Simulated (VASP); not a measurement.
# GW on ZrSe2: a test of the settings, part 2 of 2

Aim: test the GW correction to the gap of ZrSe2. The starting structure is a cell with measured lattice constants from the literature and the atomic positions of a computed structure of the Materials Project. Cell and atoms stay as given.

VASP 6.6.1.

Results so far: G0W0 (response cutoff 100 eV, 4×4×2 mesh) 1.25 eV; G0W0 (response cutoff 160 eV, 4×4×2 mesh) 1.33 eV.

## 4. G0W0 (response cutoff 240 eV, 4×4×2 mesh)

Level of this step: G0W0 on LDA; plane waves and PAW (Zr_sv_GW, Se_GW) (VASP).

It reads the orbitals and their derivatives (WAVECAR and WAVEDER) of a run with the empty bands, which follows a ground-state run; neither is shown.

INCAR reads:

```
SYSTEM = ZrSe2
PREC = Accurate
ENCUT = 370
ISMEAR = 0
SIGMA = 0.01
LREAL = .FALSE.
GGA = CA
NBANDS = 640
ALGO = EVGW0
NELMGW = 1
ENCUTGW = 240
NOMEGA = 40
PRECFOCK = Fast
NBANDSGW = 20
LWAVE = .FALSE.
LCHARG = .FALSE.
```

POSCAR reads:

```
ZrSe2
1.0
    3.7660001426      0.0000000000      0.0000000000
   -1.8830000713      3.2614517942      0.0000000000
    0.0000000000      0.0000000000      6.1500000000
Zr Se
1 2
Direct
    0.0000000000      0.0000000000      0.0000000000
    0.3333333333      0.6666666667      0.2441175900
    0.6666666667      0.3333333333      0.7558824100
```

KPOINTS reads:

```
Automatic mesh
0
Gamma
4 4 2
0 0 0
```

The projector-augmented-wave data sets are Zr_sv_GW and Se_GW (LDA family, release 64).

On the command line:

```
$ mpirun -np 4 vasp_std
```

Log:

```text
[banner, memory and clock lines left out]
running    4 mpi-ranks, on    1 nodes
[...]
|                                                                             |
|           W    W    AA    RRRRR   N    N  II  N    N   GGGG   !!!           |
|           W    W   A  A   R    R  NN   N  II  NN   N  G    G  !!!           |
|           W    W  A    A  R    R  N N  N  II  N N  N  G       !!!           |
|           W WW W  AAAAAA  RRRRR   N  N N  II  N  N N  G  GGG   !            |
|           WW  WW  A    A  R   R   N   NN  II  N   NN  G    G                |
|           W    W  A    A  R    R  N    N  II  N    N   GGGG   !!!           |
|                                                                             |
|     The default for ENCUTGWSOFT is different in this version of VASP.       |
|     please manually set ENCUTGWSOFT =240 in the INCAR file.                 |
|                                                                             |

 LDA part: xc-table for (Slater(with rela. corr.)+CA(PZ))
[...]
total number of BLAS operations       9727.60 Gflops
NQ=   4    0.2500    0.2500    0.0000,
|.........|.........|.........|.........|.........|.........|.........|.........
[... 9 lines left out ...]
 total number of BLAS operations      20527.61 Gflops
NQ=   7    0.5000   -0.0000    0.5000,
|.........|.........|.........|.........|.........|.........|.........|.........
 performed       7265000 updates of chi_q(r,r)
 total number of BLAS operations      23745.15 Gflops
NQ=   8    0.2500    0.2500    0.5000,
|.........|.........|.........|.........|.........|.........|.........|.........
 performed       8566000 updates of chi_q(r,r)
 total number of BLAS operations      27903.97 Gflops
 resolving degeneracies of screened two electron integrals

 calculate QP shifts <psi_nk| G(iteration)W_0 |psi_nk>: iteration 1
 entering main loop
[key lines of the parts left out:]
E-fermi :   4.4683
```

The job ended after 9.7 min (4 MPI ranks of AMD EPYC 7R43, shared host; peak memory 2.4 GiB).

From OUTCAR (step 4):

```text
 QP shifts <psi_nk| G(iteration)W_0 |psi_nk>: iteration 1
 for sc-GW calculations column KS-energies equals QP-energies in previous step
 and V_xc(KS)=  KS-energies - (<T + V_ion + V_H > + <T+V_H+V_ion>^1  + <V_x>^1)
 k-point   1 :       0.0000    0.0000    0.0000
  band No.  KS-energies  QP-energies   sigma(KS)   V_xc(KS)     V^pw_x(r,r')   Z            occupation Imag(sigma)
    ...
      9       1.3831       0.8534     -13.9126     -13.2022     -15.7161       0.7456       2.0000       0.3876
     10       4.2888       3.6831     -13.6418     -12.8499     -14.6376       0.7647       2.0000       0.2184
     11       4.2888       3.6831     -13.6418     -12.8499     -14.6376       0.7647       2.0000       0.2184
     12       4.3075       3.7288     -13.3345     -12.5733     -14.3164       0.7602       2.0000       0.2197
     13       5.2461       5.8382     -13.2675     -14.0557      -8.3047       0.7512       0.0000      -0.3491
     14       5.2461       5.8382     -13.2675     -14.0557      -8.3047       0.7512       0.0000      -0.3491
     15       5.9095       6.4754     -12.6864     -13.4447      -7.4924       0.7462       0.0000      -0.4074
     16       8.9242       9.4184     -13.3788     -14.0292      -8.5934       0.7598       0.0000      -0.4018
    ...

[... 1 part as in an earlier step ...]

[... 2 further parts left out ...]
[key lines of the parts left out:]
E-fermi :   4.4683
```

G0W0 (response cutoff 240 eV, 4×4×2 mesh): the quasiparticle gap on this mesh is 1.355 eV, +1.034 eV from the LDA gap on the same points, with 640 bands.

## 5. GW0 with iterated eigenvalues (response cutoff 160 eV, 4×4×2 mesh)

It reads the orbitals and their derivatives (WAVECAR and WAVEDER) of a run with the empty bands, which follows a ground-state run; neither is shown.

Changes to INCAR since step 4:

```diff
@@ -7,6 +7,6 @@
 GGA = CA
-NBANDS = 640
+NBANDS = 348
 ALGO = EVGW0
-NELMGW = 1
-ENCUTGW = 240
+NELMGW = 4
+ENCUTGW = 160
 NOMEGA = 40
```

POSCAR is that of step 4.

KPOINTS is that of step 4.

On the command line:

```
$ mpirun -np 4 vasp_std
```

Log:

```text
[banner, memory and clock lines left out]
running    4 mpi-ranks, on    1 nodes
[...]
[... a notice as in an earlier step ...]

 LDA part: xc-table for (Slater(with rela. corr.)+CA(PZ))
 , standard interpolation
 found WAVECAR, reading the header
 POSCAR, INCAR and KPOINTS ok, starting setup
[...]
reading WAVECAR
 the WAVECAR file was read successfully
 initial charge from wavefunction
 available memory per node:    190.34 GB, setting MAXMEM to    194903

 The Fermi energy was updated, please check that it is located mid-gap
 values below the HOMO (VB) or above the LUMO (CB) will cause erroneous energies
 E-fermi :   4.4683

 calculate exact exchange contribution
 the WAVEDER file was read successfully
 [... a notice as in an earlier step ...]

energies w=
    0.000    0.000    0.892    0.000    1.778    0.000    2.654    0.000
    3.515    0.000    4.360    0.000    5.186    0.000    5.994    0.000
    6.783    0.000    7.557    0.000    8.317    0.000    9.067    0.000
[...]
total number of BLAS operations       1546.83 Gflops
NQ=   4    0.2500    0.2500    0.0000,
|.........|.........|.........|.........|.........|.........|.........|.........
 performed       2311000 updates of chi_q(r,r)
 total number of BLAS operations       2260.09 Gflops
NQ=   5    0.0000    0.0000    0.5000,
|.........|.........|.........|.........|.........|.........|.........|.........
 performed       2680000 updates of chi_q(r,r)
 total number of BLAS operations       2593.73 Gflops
NQ=   6    0.2500   -0.0000    0.5000,
|.........|.........|.........|.........|.........|.........|.........|.........
 performed       3383000 updates of chi_q(r,r)
 total number of BLAS operations       3229.09 Gflops
NQ=   7    0.5000   -0.0000    0.5000,
|.........|.........|.........|.........|.........|.........|.........|.........
 performed       3919000 updates of chi_q(r,r)
 total number of BLAS operations       3760.84 Gflops
NQ=   8    0.2500    0.2500    0.5000,
|.........|.........|.........|.........|.........|.........|.........|.........
 performed       4622000 updates of chi_q(r,r)
 total number of BLAS operations       4442.40 Gflops
 resolving degeneracies of screened two electron integrals

 calculate QP shifts <psi_nk| G(iteration)W_0 |psi_nk>: iteration 4
 entering main loop
```

Elapsed: 13 min, on 4 MPI ranks; peak memory 1.1 GiB; 52 min of CPU time.

Parts of OUTCAR (step 5):

```text
 QP shifts <psi_nk| G(iteration)W_0 |psi_nk>: iteration 2
 k-point   1 :       0.0000    0.0000    0.0000
  band No. old QP-enery  QP-energies   sigma(KS)   T+V_ion+V_H  V^pw_x(r,r')   Z            occupation Imag(sigma)
    ...
      9       0.9519       0.8676     -13.7460      14.5853     -15.7161       0.7484       2.0000       0.4165
     10       3.8013       3.7287     -13.4318      17.1386     -14.6376       0.7679       2.0000       0.2523
     11       3.8013       3.7287     -13.4318      17.1386     -14.6376       0.7679       2.0000       0.2523
     12       3.8407       3.7692     -13.1336      16.8808     -14.3164       0.7649       2.0000       0.2537
     13       5.9319       6.0360     -13.2317      19.3018      -8.3047       0.7532       0.0000      -0.3472
     14       5.9319       6.0360     -13.2317      19.3018      -8.3047       0.7532       0.0000      -0.3472
     15       6.5651       6.6747     -12.6427      19.3542      -7.4924       0.7489       0.0000      -0.4052
     16       9.5438       9.6352     -13.2897      22.9534      -8.5934       0.7622       0.0000      -0.3985
    ...

 QP shifts <psi_nk| G(iteration)W_0 |psi_nk>: iteration 3
 k-point   1 :       0.0000    0.0000    0.0000
  band No. old QP-enery  QP-energies   sigma(KS)   T+V_ion+V_H  V^pw_x(r,r')   Z            occupation Imag(sigma)
    ...
      9       0.8676       0.8510     -13.7399      14.5853     -15.7161       0.7486       2.0000       0.4171
     10       3.7287       3.7160     -13.4264      17.1386     -14.6376       0.7685       2.0000       0.2530
     11       3.7287       3.7160     -13.4264      17.1386     -14.6376       0.7685       2.0000       0.2530
     12       3.7692       3.7566     -13.1281      16.8808     -14.3164       0.7653       2.0000       0.2544
     13       6.0360       6.0514     -13.2453      19.3018      -8.3047       0.7536       0.0000      -0.3487
     14       6.0360       6.0514     -13.2453      19.3018      -8.3047       0.7536       0.0000      -0.3487
     15       6.6747       6.6918     -12.6566      19.3542      -7.4924       0.7492       0.0000      -0.4072
     16       9.6352       9.6484     -13.3010      22.9534      -8.5934       0.7621       0.0000      -0.3995
    ...

 QP shifts <psi_nk| G(iteration)W_0 |psi_nk>: iteration 4
 k-point   1 :       0.0000    0.0000    0.0000
  band No. old QP-enery  QP-energies   sigma(KS)   T+V_ion+V_H  V^pw_x(r,r')   Z            occupation Imag(sigma)
    ...
      9       0.8510       0.8475     -13.7389      14.5853     -15.7161       0.7487       2.0000       0.4173
     10       3.7160       3.7135     -13.4259      17.1386     -14.6376       0.7686       2.0000       0.2531
     11       3.7160       3.7135     -13.4259      17.1386     -14.6376       0.7686       2.0000       0.2531
     12       3.7566       3.7541     -13.1275      16.8808     -14.3164       0.7656       2.0000       0.2545
     13       6.0514       6.0534     -13.2477      19.3018      -8.3047       0.7536       0.0000      -0.3489
     14       6.0514       6.0534     -13.2477      19.3018      -8.3047       0.7536       0.0000      -0.3489
     15       6.6918       6.6942     -12.6592      19.3542      -7.4924       0.7492       0.0000      -0.4075
     16       9.6484       9.6501     -13.3028      22.9534      -8.5934       0.7621       0.0000      -0.3997
    ...

[... 3 parts as in an earlier step ...]

[... 1 further part left out ...]
[key lines of the parts left out:]
E-fermi :   4.4683
```

GW0 with iterated eigenvalues (response cutoff 160 eV, 4×4×2 mesh): the quasiparticle gap on this mesh is 1.503 eV, +1.181 eV from the LDA gap on the same points, with 348 bands.

## 6. G0W0 (response cutoff 100 eV, 4×4×2 mesh, 8 empty bands)

It reads the orbitals and their derivatives (WAVECAR and WAVEDER) of a run with the empty bands, which follows a ground-state run; neither is shown.

Changes to INCAR since step 5:

```diff
@@ -7,6 +7,6 @@
 GGA = CA
-NBANDS = 348
+NBANDS = 20
 ALGO = EVGW0
-NELMGW = 4
-ENCUTGW = 160
+NELMGW = 1
+ENCUTGW = 100
 NOMEGA = 40
```

POSCAR is that of step 5.

KPOINTS is that of step 5.

On the command line:

```
$ mpirun -np 4 vasp_std
```

Log:

```text
[banner, memory and clock lines left out]
running    4 mpi-ranks, on    1 nodes
[...]
[... a notice as in an earlier step ...]

 LDA part: xc-table for (Slater(with rela. corr.)+CA(PZ))
 , standard interpolation
 found WAVECAR, reading the header
 POSCAR, INCAR and KPOINTS ok, starting setup
[...]
reading WAVECAR
 the WAVECAR file was read successfully
 initial charge from wavefunction
 available memory per node:    187.07 GB, setting MAXMEM to    191555

 The Fermi energy was updated, please check that it is located mid-gap
 values below the HOMO (VB) or above the LUMO (CB) will cause erroneous energies
 E-fermi :   4.4683

 calculate exact exchange contribution
 the WAVEDER file was read successfully
 [... a notice as in an earlier step ...]

energies w=
    0.000    0.000    0.891    0.000    1.777    0.000    2.653    0.000
    3.515    0.000    4.359    0.000    5.186    0.000    5.993    0.000
    6.782    0.000    7.556    0.000    8.316    0.000    9.066    0.000
[...]
total number of BLAS operations         14.47 Gflops
NQ=   4    0.2500    0.2500    0.0000,
|.........|.........|.........|.........|.........|.........|.........|.........
 performed         96000 updates of chi_q(r,r)
 total number of BLAS operations         22.25 Gflops
NQ=   5    0.0000    0.0000    0.5000,
|.........|.........|.........|.........|.........|.........|.........|.........
 performed        108000 updates of chi_q(r,r)
 total number of BLAS operations         25.43 Gflops
NQ=   6    0.2500   -0.0000    0.5000,
|.........|.........|.........|.........|.........|.........|.........|.........
 performed        139000 updates of chi_q(r,r)
 total number of BLAS operations         33.11 Gflops
NQ=   7    0.5000   -0.0000    0.5000,
|.........|.........|.........|.........|.........|.........|.........|.........
 performed        161000 updates of chi_q(r,r)
 total number of BLAS operations         38.85 Gflops
NQ=   8    0.2500    0.2500    0.5000,
|.........|.........|.........|.........|.........|.........|.........|.........
 performed        192000 updates of chi_q(r,r)
 total number of BLAS operations         46.72 Gflops
 resolving degeneracies of screened two electron integrals

 calculate QP shifts <psi_nk| G(iteration)W_0 |psi_nk>: iteration 1
 entering main loop
```

It took 19 s on 4 MPI ranks; peak memory 0.53 GiB; 74 s of CPU time.

From OUTCAR (step 6):

```text
 QP shifts <psi_nk| G(iteration)W_0 |psi_nk>: iteration 1
 for sc-GW calculations column KS-energies equals QP-energies in previous step
 and V_xc(KS)=  KS-energies - (<T + V_ion + V_H > + <T+V_H+V_ion>^1  + <V_x>^1)
 k-point   1 :       0.0000    0.0000    0.0000
  band No.  KS-energies  QP-energies   sigma(KS)   V_xc(KS)     V^pw_x(r,r')   Z            occupation Imag(sigma)
    ...
      9       1.3831       2.0833     -12.2681     -13.2022     -15.7161       0.7496       2.0000       0.5483
     10       4.2888       5.1142     -11.7962     -12.8499     -14.6376       0.7834       2.0000       0.2967
     11       4.2888       5.1142     -11.7962     -12.8499     -14.6376       0.7834       2.0000       0.2967
     12       4.3075       5.1079     -11.5399     -12.5733     -14.3164       0.7745       2.0000       0.2984
     13       5.2461       7.4281     -11.1746     -14.0557      -8.3047       0.7573       0.0000      -0.2087
     14       5.2461       7.4281     -11.1746     -14.0557      -8.3047       0.7573       0.0000      -0.2087
     15       5.9095       8.0193     -10.6331     -13.4447      -7.4924       0.7504       0.0000      -0.2837
     16       8.9242      11.2826     -10.9848     -14.0292      -8.5934       0.7747       0.0000      -0.2586
    ...

[... 1 part as in an earlier step ...]

[... 2 further parts left out ...]
[key lines of the parts left out:]
E-fermi :   4.4683
```

G0W0 (response cutoff 100 eV, 4×4×2 mesh, 8 empty bands): the quasiparticle gap on this mesh is 1.449 eV, +1.128 eV from the LDA gap on the same points, with 20 bands.

## 7. Comparison

| run | LDA gap on the mesh (eV) | GW gap (eV) | correction (eV) | bands |
| --- | --- | --- | --- | --- |
| G0W0 (response cutoff 100 eV, 4×4×2 mesh) | 0.322 | 1.25 | 0.929 | 172 |
| G0W0 (response cutoff 160 eV, 4×4×2 mesh) | 0.322 | 1.325 | 1.003 | 348 |
| G0W0 (response cutoff 240 eV, 4×4×2 mesh) | 0.322 | 1.355 | 1.034 | 640 |
| GW0 with iterated eigenvalues (response cutoff 160 eV, 4×4×2 mesh) | 0.322 | 1.503 | 1.181 | 348 |
| G0W0 (response cutoff 100 eV, 4×4×2 mesh, 8 empty bands) | 0.322 | 1.449 | 1.128 | 20 |

## 8. What came out

| Quantity | Value |
| --- | --- |
| gap, G0W0 (response cutoff 100 eV, 4×4×2 mesh) | 1.250 eV |
| gap, G0W0 (response cutoff 160 eV, 4×4×2 mesh) | 1.325 eV |
| gap, G0W0 (response cutoff 240 eV, 4×4×2 mesh) | 1.355 eV |
| gap, GW0 with iterated eigenvalues (response cutoff 160 eV, 4×4×2 mesh) | 1.503 eV |
| gap, G0W0 (response cutoff 100 eV, 4×4×2 mesh, 8 empty bands) | 1.449 eV |

What this shows: The correction to the LDA gap of ZrSe2 is +0.929 eV at a response cutoff of 100 eV, +1.003 eV at a response cutoff of 160 eV, +1.034 eV at a response cutoff of 240 eV. The number of bands rises with the cutoff. The quasiparticle gap is indirect in all runs, and the LDA gap on the same mesh may lie between other points, in which case the correction mixes two transitions. Iterating the eigenvalues in G raises the gap by +0.178 eV. With 8 empty bands alone, a slip made on purpose, the correction is +1.128 eV against +0.929 eV. Errors of the two band edges can cancel in a gap, so a value close to the better runs would prove nothing. VASP warns in its log that the frequency grid doesn't suit these quasiparticle energies and asks for more k-points, so these gaps are no firm results. From a response cutoff of 160 to 240 eV the correction still moves by +0.030 eV, so cutoff and bands aren't shown to be converged. The LDA gap along the bands, from another run on this structure, is 0.333 eV. On the 4×4×2 mesh it is 0.322 eV, so this mesh comes close to the edges. Further runs on this material are not shown.

## Rerun on a finer frequency grid

The log of the run of step 5 holds a warning that should have been acted on:

```text
 -----------------------------------------------------------------------------
|                                                                             |
|           W    W    AA    RRRRR   N    N  II  N    N   GGGG   !!!           |
|           W    W   A  A   R    R  NN   N  II  NN   N  G    G  !!!           |
|           W    W  A    A  R    R  N N  N  II  N N  N  G       !!!           |
|           W WW W  AAAAAA  RRRRR   N  N N  II  N  N N  G  GGG   !            |
|           WW  WW  A    A  R   R   N   NN  II  N   NN  G    G                |
|           W    W  A    A  R    R  N    N  II  N    N   GGGG   !!!           |
|                                                                             |
|     Automatic setting of frequency mesh for GW failed. Frequency mesh       |
|     properly not suitable for determining QP energies. Consider             |
|     increasing number of kpoints.                                           |
|                                                                             |
 -----------------------------------------------------------------------------
```

NOMEGA = 40 has to cover frequencies up to 330 eV, and near 10 eV its points are 0.74 eV apart. Its first step, 0.89 eV, is too large beside a starting gap of 0.32 eV. The warning suggests more k points, but the grid itself can be refined on the same mesh. Unless CSHIFT is set, fewer frequencies also mean a wider broadening of the response, and a wide broadening shifts the quasiparticle levels.

The cure is more frequencies, with the end of the grid's dense part (OMEGAMAX) set by hand. CSHIFT is fixed as well, or the broadening would change with every grid. After a fresh ground state and empty bands, the GW step runs with these changes:

```diff
-NOMEGA = 40
+NOMEGA = 384
+MAXMEM = 1400
+OMEGAMAX = 30
+CSHIFT = 0.2
```

MAXMEM only caps each rank's memory. Started by `mpirun -np 12 vasp_std`, it gives these band edges in OUTCAR:

```text
 k-point   1 :       0.0000    0.0000    0.0000
  band No. old QP-enery  QP-energies   sigma(KS)   T+V_ion+V_H  V^pw_x(r,r')   Z            occupation Imag(sigma)
    ...
     12       3.9082       3.9063     -12.9751      16.8807     -14.3163       0.7343       2.0000       0.0366
    ...
 k-point   7 :       0.5000    0.0000    0.5000
  band No. old QP-enery  QP-energies   sigma(KS)   T+V_ion+V_H  V^pw_x(r,r')   Z            occupation Imag(sigma)
    ...
     13       5.1009       5.1033     -12.3491      17.4532      -7.8592       0.7294       0.0000      -0.0546
```

The series that tests it:

| run | NOMEGA | OMEGAMAX (eV) | CSHIFT (eV) | spacing near 10 eV (eV) | grid warning | gap (eV) | wall time |
| --- | --- | --- | --- | --- | --- | --- | --- |
| first run | 40 | default | default | 0.74 | yes | 1.503 | 13 min |
| the same again | 40 | default | default | 0.74 | yes | 1.504 | 3.8 min |
| test | 192 | 30 | 0.4 | 0.12 | no | 1.247 | 6.6 min |
| test | 192 | 30 | 0.2 | 0.12 | no | 1.207 | 6.8 min |
| rerun | 384 | 30 | 0.2 | 0.12 | no | 1.197 | 9.3 min |
| test | 384 | 30 | 0.1 | 0.12 | no | 1.177 | 9.1 min |

Doubling the grid from 192 to 384 points moves the gap by 10 meV, and the warning is gone. By the logs the larger grid is no finer near 10 eV, so it doesn't test the spacing there. Halving the broadening from 0.4 to 0.2 eV moves it by 40 meV, and halving it again by 20 meV. Apart from that spacing, the frequency integration is now good to about 0.05 eV. The first run was on 4 MPI ranks of AMD EPYC 7R43 (Zen 3), shared host. The new runs used another build of VASP 6.6.1, on 12 MPI ranks of AMD EPYC (Zen 4) in a virtual machine, shared host.

Each of these GW runs was repeated in this way:

| run | first gap (eV) | rerun (eV) | change (eV) | direct gap (eV) | NOMEGA | last doubling (eV) | wall time, on various hosts |
| --- | --- | --- | --- | --- | --- | --- | --- |
| G0W0 on LDA, 20 bands, ENCUTGW 100 eV (step 6) | 1.449 | 1.136 | -0.313 | 2.314 → 1.955 | 40 → 768 | +0.005 | 19 s (4 ranks) → 74 s (4 ranks) |
| G0W0 on LDA, 172 bands, ENCUTGW 100 eV | 1.250 | 0.982 | -0.269 | 2.033 → 1.728 | 40 → 384 | -0.008 | 86 s (4 ranks) → 53 s (8 ranks) |
| G0W0 on LDA, 348 bands, ENCUTGW 160 eV | 1.325 | 1.049 | -0.276 | 2.091 → 1.782 | 40 → 384 | -0.007 | 3.7 min (4 ranks) → 5.2 min (6 ranks) |
| evGW0 on LDA, 348 bands, ENCUTGW 160 eV (step 5) | 1.503 | 1.197 | -0.306 | 2.299 → 1.961 | 40 → 384 | -0.010 | 13 min (4 ranks) → 9.3 min (12 ranks) |
| G0W0 on LDA, 640 bands, ENCUTGW 240 eV (step 4) | 1.355 | 1.074 | -0.282 | 2.109 → 1.794 | 40 → 384 | -0.007 | 9.7 min (4 ranks) → 11 min (32 ranks) |

The coarse grids put every gap too high, by 0.27 to 0.31 eV. The reruns' values replace them. The error isn't the same in every run: differences between these gaps change by up to 0.04 eV, so comparisons between the runs should be read from the reruns too. Any other number above that rests on the quasiparticle levels is still that of the coarse grid. Convergence in the bands, the response cutoff and the k mesh is a separate matter, which this test doesn't settle.

[Lines on the potential files, build, host, timing and source positions are cut from VASP's logs without a mark.]

[Logs are printed without paths, hosts, clocks, repeated set-up lines and the standing remarks that a program may print on its own settings, such as how far it seeks lower states.]

[Hosts, paths, dates, database ids (printed as entryN), source tags and the programs' standing remarks are cut or masked in the printed files.]
